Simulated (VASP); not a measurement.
Si2Ge3:

```
CELL_PARAMETERS angstrom
2.78933 0.00000 0.00000
-1.39466 2.41563 0.00000
0.00000 0.00000 13.09670
ATOMIC_POSITIONS crystal
Si 0.00000 0.00000 0.60000
Si 0.00000 0.00000 0.40000
Ge 0.00000 0.00000 0.80000
Ge 0.00000 0.00000 0.00000
Ge 0.00000 0.00000 0.20000
```

| Item | Value |
| --- | --- |
| Program | VASP 6.6.1 |
| Task | relaxation of cell and atoms |
| Functional | PBE |
| Potentials or basis | VASP PAW PBE potentials, release 64 (Si, Ge_d) |
| Cutoff | 600 eV |
| k mesh | 6 × 6 × 2 |
| Occupations | gaussian, width 0.1 eV |
| Spin | no spin polarisation |

At the start: pressure 2.1 GPa; volume 17.65 Å³/atom.

Q: How do energy, volume and symmetry change on relaxing?

A: Over 10 steps the energy falls by 36.2 meV/atom and the volume is 18.05 Å³/atom (+2.3 %); space group P6/mmm (No. 191, to 0.1 Å) before and after.

Step by step:
```
step  energy change (eV)  largest force (eV/Å)  pressure (GPa)  volume (Å³)
   1              0.0000                0.4279            2.06        88.25
   2             -0.1304                0.2296           -0.50        90.99
   3             -0.1539                0.2550            0.01        90.13
   4             -0.1544                0.2526           -0.03        90.22
   5             -0.1543                0.2523           -0.11        90.26
   6             -0.1649                0.2038           -0.12        90.22
   7             -0.1792                0.0668           -0.08        90.09
   8             -0.1802                0.0371            0.11        89.89
   9             -0.1805                0.0441            0.18        89.96
  10             -0.1808                0.0038           -0.02        90.26
```

Final structure:
```cif
data_structure
_symmetry_space_group_name_H-M 'P 1'
_symmetry_Int_Tables_number 1
_cell_length_a 2.7574
_cell_length_b 2.7574
_cell_length_c 13.7076
_cell_angle_alpha 90.000
_cell_angle_beta 90.000
_cell_angle_gamma 120.000
_cell_volume 90.26
loop_
_atom_site_label
_atom_site_type_symbol
_atom_site_fract_x
_atom_site_fract_y
_atom_site_fract_z
_atom_site_occupancy
Si1 Si 0.00000 0.00000 0.59582 1
Si2 Si 0.00000 0.00000 0.40418 1
Ge1 Ge 0.00000 0.00000 0.79433 1
Ge2 Ge 0.00000 0.00000 0.00000 1
Ge3 Ge 0.00000 0.00000 0.20567 1
```

Caveat: the k points lie up to 0.44 Å⁻¹ apart in the final cell; the highest band isn't always empty, so the run may have too few bands.

Timing: the PBE cell relaxation behind this (5 atoms in its input) took 7.8 min (wall time) on one MPI rank of Intel Xeon 8259CL. The command was `mpirun -np 1 vasp_std > vasp.out`. The host was shared with other jobs.

A second look at the settings:

The output of the VASP run above holds a warning:

```
Your highest band is occupied at some k-points! Unless you are
performing a calculation for an insulator or semiconductor, without
unoccupied bands, you have included TOO FEW BANDS!! Please increase
the parameter NBANDS in file INCAR to ensure that the highest band
is unoccupied at all k-points. It is always recommended to include
a few unoccupied bands to accelerate the convergence of
molecular-dynamics runs (even for insulators or semiconductors),
since the presence of unoccupied bands improves wavefunction
prediction and helps to suppress 'band-crossings'.
```

With 30 bands the highest one wasn't always empty. A run without an empty band can't tell whether further states should be occupied, and if they should, its results are off.

So the calculation was run again with this line in the INCAR, and nothing else changed:

```
NBANDS = 42
```

The warning no longer appears.

|  | first run | second run |
| --- | --- | --- |
| energy per atom, σ → 0 (eV) | -4.5712 | -4.5782 |
| relaxed volume per atom (Å³) | 18.05 | 17.96 |
| relaxed length of the first cell vector (Å) | 2.757 | 2.760 |
| relaxed length of the third cell vector (Å) | 13.708 | 13.609 |

With the change the energy per atom falls by 0.0070 eV. As far as this setting goes, the second run's values are the better ones. But the second run ends far from its input cell, whose plane waves it kept, so it should be relaxed again from there. The other settings and the input cell are as before, and weren't tested.

Both runs used VASP 6.6.1, the later one in a build with local bug fixes that don't change this comparison. The second took 264 s on one core of an Intel Xeon 6975P-C, on a shared host.
